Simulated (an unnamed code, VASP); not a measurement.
## One calculation of MgO, two programs

```
Mg O
1.0
     2.98209    0.00000    0.00000
    -1.49105    2.58257    0.00000
     0.00000    0.00000    2.76007
Mg O
1 1
Direct
  0.00000 0.00000 0.00000
  0.33333 0.66667 0.50000
```

Change from the starting cell: strain +0.015 along x and y, +0.030 along z, atoms carried along.

Alike in both runs: task single point; functional LDA; k mesh 9 × 9 × 8; occupations gaussian, width 0.05 eV; no spin polarisation.

```csv
,VASP,unnamed code
version,VASP 6.6.1,unnamed code
potentials or method,"VASP PAW LDA potentials, release 64 (Mg_sv, O), cutoff 600 eV","scalar-relativistic, plane waves, PAW"
valence electrons in the cell,16,16
```

VASP gave:

- gap on the k mesh at the Fermi level (eV): 2.55
- least direct gap on the mesh (eV): 3.00

Question: Which values does the unnamed code return?

Answer: gap on the k mesh at the Fermi level (eV): 2.53; least direct gap on the mesh (eV): 2.98.

LDA's correlation is that of Perdew and Zunger in VASP and of Perdew and Wang (1992) in the unnamed code.

Noted on VASP's run: the cutoff is short for stress, so the pressure is rough.

Follow-up:

A setting needs another look in the VASP run above. ENCUT = 600 eV leaves little margin over the default cutoff (ENMAX) of the Mg_sv potential. An incomplete basis shows most in the stress, where it acts as a false pressure (Pulay stress), and so also in a relaxed cell. The usual choice for stresses is about 1.3 times the largest ENMAX.

So the calculation was run again with this line in the INCAR, all else as before:

```
ENCUT = 650
```

|  | first run | second run |
| --- | --- | --- |
| pressure (GPa) | -15.85 | -16.17 |
| gap on the k mesh (eV) | 2.55 | 2.55 |

With the change the pressure falls by 0.32 GPa. As far as this setting goes, the second run's values are the better ones. The other settings and the input cell are as before, and weren't tested.

Both runs used VASP 6.6.1, the later one in a build with local bug fixes that don't change this comparison.

The VASP run was launched with:

```sh
cat potpaw_LDA.64/Mg_sv/POTCAR potpaw_LDA.64/O/POTCAR > POTCAR
mpirun -np 1 vasp_std > vasp.out
```
